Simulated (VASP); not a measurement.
# SiGe3 (P-4m2) in VASP: dielectric tensor with r2SCAN

Aim: the dielectric tensor of SiGe3 with r2SCAN.

All numbers are computed with VASP 6.6.1; they aren't measurements. Logs are shortened: lines on timing, memory, paths and dates and some standing lists are left out, and cuts for length are marked.

## (1) The cell of the first run

Symmetry: P-4m2, No. 115, tetragonal system. The conventional cell has a = 3.970 Å, b = 3.970 Å, c = 5.594 Å, α = 90.00°, β = 90.00°, γ = 90.00°. Within 3.2 Å of Si (site symmetry -4m2) lie 4 Ge at 2.41 Å. Within 3.2 Å of Ge (site symmetry 2mm) lie 2 Si at 2.41 Å and 2 Ge at 2.45 Å. Ge (site symmetry -4m2) has 4 Ge at 2.45 Å within 3.2 Å.

## (2) Dielectric tensor, r2SCAN

INCAR reads:

```
SYSTEM = SiGe3
PREC = Accurate
ENCUT = 520
EDIFF = 1E-8
ISMEAR = 0
SIGMA = 0.01
LREAL = .False.
LASPH = .True.
NELM = 100
ALGO = Normal
ISIF = 2
LWAVE = .False.
LCHARG = .False.
METAGGA = R2SCAN
LMIXTAU = .True.
LCALCEPS = .True.
KPAR = 4
```

KPOINTS reads:

```
regular mesh
0
Gamma
  6 6 4
  0 0 0
```

POSCAR reads:

```
SiGe3
1.0
    3.9699077038      0.0000000000      0.0000000000
    0.0000000000      3.9699077038      0.0000000000
    0.0000000000      0.0000000000      5.5939547077
Si Ge
1 3
Direct
    0.0000000000      0.0000000000      0.0000000000
    0.0000000000      0.5000000000      0.2442925744
    0.5000000000      0.5000000000      0.5000000000
    0.5000000000      0.0000000000      0.7557074256
```

Potentials or basis: VASP PAW PBE potentials, release 64 (Si, Ge_d).

Started as:

```console
> cat potpaw_PBE.64/Si/POTCAR potpaw_PBE.64/Ge_d/POTCAR > POTCAR
> mpirun -np 4 vasp_std > vasp.out
```

OUTCAR:

```text
SYSTEM = SiGe3
   PREC = Accurate
   ENCUT = 520
   EDIFF = 1E-8
   ISMEAR = 0
   LREAL = .False.
   LASPH = .True.
   NELM = 100
   ISIF = 2
   METAGGA = R2SCAN

 ion  position               nearest neighbor table
   1  0.000  0.000  0.000-   2 2.41   4 2.41   2 2.41   4 2.41
   2  0.000  0.500  0.244-   1 2.41   1 2.41   3 2.45   3 2.45
   3  0.500  0.500  0.500-   2 2.45   4 2.45   4 2.45   2 2.45
   4  0.500  0.000  0.756-   1 2.41   1 2.41   3 2.45   3 2.45

  LATTYP: Found a simple tetragonal cell.
 ALAT       =     3.9699077038
 C/A-ratio  =     1.4090893605

  Lattice vectors:

 A1 = (   3.9699077038,   0.0000000000,   0.0000000000)
 A2 = (   0.0000000000,   3.9699077038,   0.0000000000)
 A3 = (   0.0000000000,   0.0000000000,   5.5939547077)

Analysis of symmetry for initial positions (statically):
=====================================================================
 Subroutine PRICEL returns:
 Original cell was already a primitive cell.

 Routine SETGRP: Setting up the symmetry group for a
 simple tetragonal supercell.

 Subroutine GETGRP returns: Found  8 space group operations
 (whereof  8 operations were pure point group operations)
 out of a pool of 16 trial point group operations.

The static configuration has the point symmetry D_2d.

Analysis of symmetry for dynamics (positions and initial velocities):
=====================================================================
 Subroutine PRICEL returns:
 Original cell was already a primitive cell.

 Routine SETGRP: Setting up the symmetry group for a
 simple tetragonal supercell.

 Subroutine GETGRP returns: Found  8 space group operations
 (whereof  8 operations were pure point group operations)
 out of a pool of 16 trial point group operations.

The dynamic configuration has the point symmetry D_2d.

 Subroutine INISYM returns: Found  8 space group operations
 (whereof  8 operations are pure point group operations),
 and found     1 'primitive' translations

----------------------------------------------------------------------------------------

                                     Primitive cell

  volume of cell :      88.1617

  direct lattice vectors                    reciprocal lattice vectors
     3.969907704  0.000000000  0.000000000     0.251895025  0.000000000  0.000000000
     0.000000000  3.969907704  0.000000000     0.000000000  0.251895025  0.000000000
     0.000000000  0.000000000  5.593954708     0.000000000  0.000000000  0.178764408

  length of vectors
     3.969907704  3.969907704  5.593954708     0.251895025  0.251895025  0.178764408

  position of ions in fractional coordinates (direct lattice)
     0.000000000  0.000000000  0.000000000
     0.000000000  0.500000000  0.244292574
     0.500000000  0.500000000  0.500000000
     0.500000000  0.000000000  0.755707426

  ion indices of the primitive-cell ions
   primitive index   ion index
                 1           1
                 2           2
                 3           3
                 4           4

----------------------------------------------------------------------------------------

 KPOINTS: regular mesh

Automatic generation of k-mesh.
 Grid dimensions read from file:
 generate k-points for:    6    6    4

 Generating k-lattice:

  Cartesian coordinates                     Fractional coordinates (reciprocal lattice)
     0.041982504  0.000000000  0.000000000     0.166666667  0.000000000  0.000000000
     0.000000000  0.041982504  0.000000000     0.000000000  0.166666667  0.000000000
     0.000000000  0.000000000  0.044691102     0.000000000  0.000000000  0.250000000

  Length of vectors
     0.041982504  0.041982504  0.044691102

  Shift w.r.t. Gamma in fractional coordinates (k-lattice)
     0.000000000  0.000000000  0.000000000

 Subroutine IBZKPT returns following result:
 ===========================================

 Found     30 irreducible k-points:

 Following reciprocal coordinates:
            Coordinates               Weight
  0.000000  0.000000  0.000000      1.000000
  0.166667  0.000000  0.000000      4.000000
  0.333333  0.000000  0.000000      4.000000
  0.500000  0.000000  0.000000      2.000000
  0.166667  0.166667  0.000000      4.000000
  0.333333  0.166667  0.000000      8.000000
[... 16 lines left out ...]
  0.333333  0.000000  0.500000      4.000000
  0.500000  0.000000  0.500000      2.000000
 [... further k-points ...]
   k-points           NKPTS =     30   k-points in BZ     NKDIM =     30   number of bands    NBANDS=     27
   number of dos      NEDOS =    301   number of ions     NIONS =      4
   total plane-waves  NPLWV =  37800
   dimension x,y,z NGX =    30 NGY =   30 NGZ =   42
   dimension x,y,z NGXF=    60 NGYF=   60 NGZF=   84
   ions per type =               1   3
   NGX,Y,Z   is equivalent  to a cutoff of  12.56, 12.56, 12.48 a.u.
   NGXF,Y,Z  is equivalent  to a cutoff of  25.13, 25.13, 24.96 a.u.
 SYSTEM =  SiGe3
   PREC   = accura    normal or accurate (medium, high low for compatibility)
   ISTART =      0    job   : 0-new  1-cont  2-samecut
   ICHARG =      2    charge: 1-file 2-atom 10-const
   ISPIN  =      1    spin polarized calculation?
   LNONCOLLINEAR =      F non collinear calculations
   LSORBIT =      F    spin-orbit coupling
   LASPH  =      T    aspherical Exc in radial PAW
   ENCUT  =  520.0 eV  38.22 Ry    6.18 a.u.   7.38  7.38 10.40*2*pi/ulx,y,z
   NELM   =    100;   NELMIN=  2; NELMDL= -5     # of ELM steps
   EDIFF  = 0.1E-07   stopping-criterion for ELM
   LREAL  =      F    real-space projection
   EDIFFG = 0.1E-06   stopping-criterion for IOM
   NSW    =      0    number of steps for IOM
   IBRION =     -1    ionic relax: 0-MD 1-quasi-New 2-CG
   NFREE  =      0    steps in history (QN), initial steepest desc. (CG)
   ISIF   =      2    stress and relaxation
   ISYM   =      2    0-nonsym 1-usesym 2-fastsym
   POTIM  = 0.5000    time-step for ionic-motion
   TEBEG  =    0.0;   TEEND  =   0.0 temperature during run
   PSTRESS=    0.0 pullay stress
   NELECT =      46.0000    total number of electrons
   NUPDOWN=      -1.0000    fix difference up-down
   EMIN   =  10.00;   EMAX   =-10.00  energy-range for DOS
   EFERMI =   0.00;   METHOD = LEGACY
   ISMEAR =     0;   SIGMA  =   0.01  broadening in eV -4-tet -1-fermi 0-gaus
   EFERMI_NEDOS =   21; number of points for ismear=-14 and -15
   IALGO  =     38    algorithm
   IMIX   =      4    mixing-type and parameters
     AMIX     =   0.40;   BMIX     =  1.00
     AMIX_MAG =   1.60;   BMIX_MAG =  1.00
  volume/ion in A,a.u.               =      22.04       148.74
  Fermi-wavevector in a.u.,A,eV,Ry     =   1.317956  2.490575 23.633422  1.737008
  Thomas-Fermi vector in A             =   2.447960
   LORBIT       =      0    0 simple, 1 ext, 2 COOP (PROOUT), +10 PAW based schemes
   METAGGA = R2SCAN    functional components
   LHFCALC =     F    Hartree Fock is set to
   AEXX    =    0.0000 exact exchange contribution
   IVDW    =     0    specifies the selected vdW correction
   LEPSILON=     F    determine dielectric tensor
   LRPA    =     F    only Hartree local field effects (RPA)
   LRPA       =     F
 non-spin polarized calculation
 Gauss-broadening in eV      SIGMA  =   0.01
  energy-cutoff  :      520.00
  volume of cell :       88.16
 maximum number of plane-waves:      2405
 NGX is ok and might be reduce to    30
   NGX = 15   NGY = 15   NGZ = 21

 Total electronic dipole moment: p[elc]=(    -0.00000    -0.00000    -5.59395 ) |e| Angst

 number of electron      46.0000007 magnetization

 Free energy of the ion-electron system (eV)
  ---------------------------------------------------
  ext. energy  EPLUGINS =         0.00000000
  ---------------------------------------------------
  free energy    TOTEN  =       -50.27304843 eV

  energy without entropy =      -50.27304843  energy(sigma->0) =      -50.27304843

 E-fermi :   5.0709     XC(G=0): -10.5899

 val. band max:        4.9884009697   @ k =   0.0000   0.0000   0.0000
 cond. band min:   10000.0000000000   @ k =   0.0000   0.0000   0.0000
 fundamental gap:   9995.0115990303
 Fermi energy:         5.0708806405

 k-point     1 :       0.0000    0.0000    0.0000
  band No.  band energies     occupation
      1     -20.3745      2.00000
      2     -20.3740      2.00000
      3     -20.3252      2.00000
      4     -20.3071      2.00000
      5     -20.2728      2.00000
      6     -20.1866      2.00000
[... 19 lines left out ...]
     26   10000.0000      0.00000
     27   10000.0000      0.00000

 k-point     2 :       0.1667    0.0000    0.0000
  band No.  band energies     occupation
      1     -20.3786      2.00000
      2     -20.3759      2.00000
      3     -20.3244      2.00000
      4     -20.2936      2.00000
      5     -20.2725      2.00000
      6     -20.1873      2.00000
[... 19 lines left out ...]
     26   10000.0000      0.00000
     27   10000.0000      0.00000

 k-point     3 :       0.3333    0.0000    0.0000
  band No.  band energies     occupation
      1     -20.3785      2.00000
      2     -20.3744      2.00000
      3     -20.3317      2.00000
      4     -20.2775      2.00000
      5     -20.2722      2.00000
      6     -20.1887      2.00000
[... 19 lines left out ...]
     26   10000.0000      0.00000
     27   10000.0000      0.00000

 k-point     4 :       0.5000    0.0000    0.0000
  band No.  band energies     occupation
      1     -20.3797      2.00000
      2     -20.3613      2.00000
      3     -20.3451      2.00000
      4     -20.2746      2.00000
      5     -20.2721      2.00000
      6     -20.1893      2.00000
[... 19 lines left out ...]
     26   10000.0000      0.00000
     27   10000.0000      0.00000
[... 516 lines left out ...]
      4     -20.2938      2.00000
      5     -20.2725      2.00000
      6     -20.1854      2.00000
[... 19 lines left out ...]
     26   10000.0000      0.00000
     27   10000.0000      0.00000

 k-point    23 :       0.3333    0.0000    0.5000
  band No.  band energies     occupation
      1     -20.3775      2.00000
      2     -20.3740      2.00000
      3     -20.3322      2.00000
      4     -20.2779      2.00000
      5     -20.2739      2.00000
      6     -20.1875      2.00000
[... 19 lines left out ...]
     26   10000.0000      0.00000
     27   10000.0000      0.00000

 k-point    24 :       0.5000    0.0000    0.5000
  band No.  band energies     occupation
      1     -20.3784      2.00000
      2     -20.3607      2.00000
      3     -20.3456      2.00000
      4     -20.2748      2.00000
      5     -20.2746      2.00000
      6     -20.1889      2.00000
[... 19 lines left out ...]
     26   10000.0000      0.00000
     27   10000.0000      0.00000

 [... further k-points ...]

------------------------ aborting loop because EDIFF is reached ----------------------------------------

            Ionic dipole moment: p[ion]=(   -55.57871   -55.57871   -39.15768 ) |e| Angst

 Total electronic dipole moment: p[elc]=(    -0.00000     0.00000    -5.52854 ) |e| Angst

 MACROSCOPIC STATIC DIELECTRIC TENSOR (including local field effects)
 ------------------------------------------------------
          14.121713     0.000000    -0.000000
           0.000000    14.121713     0.000000
          -0.000000     0.000000    14.427261
 ------------------------------------------------------

 PIEZOELECTRIC TENSOR (including local field effects) (e Angst)
          XX          YY          ZZ          XY          YZ          ZX
  --------------------------------------------------------------------------------
  x    -0.00000    -0.00000    -0.00000     0.00000     0.00000     0.13389
  y     0.00000     0.00000     0.00000     0.00000    -0.13390     0.00000
  z     0.12186    -0.12186     0.00000     0.00000     0.00000     0.00000

 PIEZOELECTRIC TENSOR (including local field effects) (C/m^2)
          XX          YY          ZZ          XY          YZ          ZX
  --------------------------------------------------------------------------------
  x    -0.00000    -0.00000    -0.00000     0.00000     0.00000     0.02433
  y     0.00000     0.00000     0.00000     0.00000    -0.02433     0.00000
  z     0.02214    -0.02214     0.00000     0.00000     0.00000     0.00000

 BORN EFFECTIVE CHARGES (including local field effects) (in |e|, cummulative output)
 ---------------------------------------------------------------------------------
 ion    1
    1     0.00909     0.00000     0.00000
    2     0.00000     0.00909     0.00000
    3     0.00000     0.00000    -0.09674
 ion    2
    1     0.02704     0.00000    -0.00000
    2     0.00000    -0.16787     0.00000
    3     0.00000     0.00000    -0.07776
 ion    3
    1     0.13174     0.00000    -0.00000
    2     0.00000     0.13174     0.00000
    3     0.00000     0.00000     0.25225
 ion    4
    1    -0.16787     0.00000     0.00000
    2     0.00000     0.02704     0.00000
    3     0.00000     0.00000    -0.07776

  FORCE on cell =-STRESS in cart. coord.  units (eV):
  Direction    XX          YY          ZZ          XY          YZ          ZX
  --------------------------------------------------------------------------------------
  -------------------------------------------------------------------------------------
  Total        0.0168096      0.0168096     -0.0061164      0.0000000      0.0000000      0.0000000
  in kB        0.3054843      0.3054843     -0.1111549      0.0000000      0.0000000      0.0000000
  external PRESSURE =       0.1666046 kB  Pullay stress =       0.0000000 kB

 VOLUME and BASIS-vectors are now :
 -----------------------------------------------------------------------------
  energy-cutoff  :      520.00
  volume of cell :       88.16
      direct lattice vectors                 reciprocal lattice vectors
     3.969907704  0.000000000  0.000000000     0.251895025  0.000000000  0.000000000
     0.000000000  3.969907704  0.000000000     0.000000000  0.251895025  0.000000000
     0.000000000  0.000000000  5.593954708     0.000000000  0.000000000  0.178764408

 POSITION                                       TOTAL-FORCE (eV/Angst)
 -----------------------------------------------------------------------------------
      0.00000      0.00000      0.00000         0.000000      0.000000     -0.000000
      0.00000      1.98495      1.36656         0.000000      0.000000     -0.012508
      1.98495      1.98495      2.79698         0.000000     -0.000000     -0.000000
      1.98495      0.00000      4.22739        -0.000000      0.000000      0.012508
 -----------------------------------------------------------------------------------
    total drift:                                0.000000      0.000000      0.000000

  FREE ENERGIE OF THE ION-ELECTRON SYSTEM (eV)
  ---------------------------------------------------
  free  energy   TOTEN  =       -50.2730484259 eV

  energy  without entropy=      -50.2730484259  energy(sigma->0) =      -50.27304843
```

It took 33 min on 4 MPI ranks of Intel Xeon Platinum 8488C (Sapphire Rapids), shared host; peak memory 0.62 GiB.

Results:

```yaml
Band_gap_on_the_k_mesh: 0.55 eV (least direct gap 0.90 eV)
Electronic_dielectric_tensor_diagonal: 14.12, 14.12, 14.43
Born_charges_mean_of_the_diagonal: Si -0.03; Ge -0.07, +0.17 (equal values listed once) e
```

Electronic dielectric tensor:
```
14.12  0.00  0.00
 0.00 14.12  0.00
 0.00  0.00 14.43
```

Born effective charge tensors (e):
atom 1, Si
```
 0.01  0.00  0.00
 0.00  0.01  0.00
 0.00  0.00 -0.10
```
atom 2, Ge
```
 0.03  0.00  0.00
 0.00 -0.17  0.00
 0.00  0.00 -0.08
```
atom 3, Ge
```
0.13 0.00 0.00
0.00 0.13 0.00
0.00 0.00 0.25
```
atom 4, Ge
```
-0.17  0.00  0.00
 0.00  0.03  0.00
 0.00  0.00 -0.08
```

Dipole moments of the cell (e·Å, modulo the quantum; the electronic one includes what the last applied field induces): ionic -55.579, -55.579, -39.158; electronic 0.000, 0.000, -5.529

Caveat: the gap is small at this level, so the dielectric constant is sensitive to it; the PAW data sets were made with another functional, which shifts forces and pressure a little.

Where the log of VASP gives a gap of about 10000 eV, its empty bands hold a placeholder energy. The results here don't use that gap.

Refining the calculation:

There is a warning in the output of the VASP run above:

```
One or more components of EFIELD_PEAD are too large for comfort. In
all probability, you are too near to the onset of Zener tunneling.
Possible SOLUTIONS:
) Choose a smaller electric field.
) Use a less dense grid of k-points.
```

The finite field is too strong for this gap and k mesh. Near the onset of Zener tunnelling the polarised state is no longer stable, and the response needn't be linear. A weaker field also needs a tight EDIFF, as the signal shrinks with it.

The run was repeated with this line in the INCAR, and nothing else changed:

```
EFIELD_PEAD = 0.002 0.002 0.002
```

The warning no longer appears.

|  | first run | second run |
| --- | --- | --- |
| electronic dielectric constant, mean of the diagonal | 14.22 | 14.07 |

With the change the dielectric constant falls by 0.15 (1.1 %). The weaker field's signal is nearer the noise of the electronic convergence, so the difference is a guide to the uncertainty rather than a correction.

Both runs used VASP 6.6.1, the later one in a build with local bug fixes that don't change this comparison. The second took 43 min on one core of an Intel Xeon 6975P-C, on a shared host.
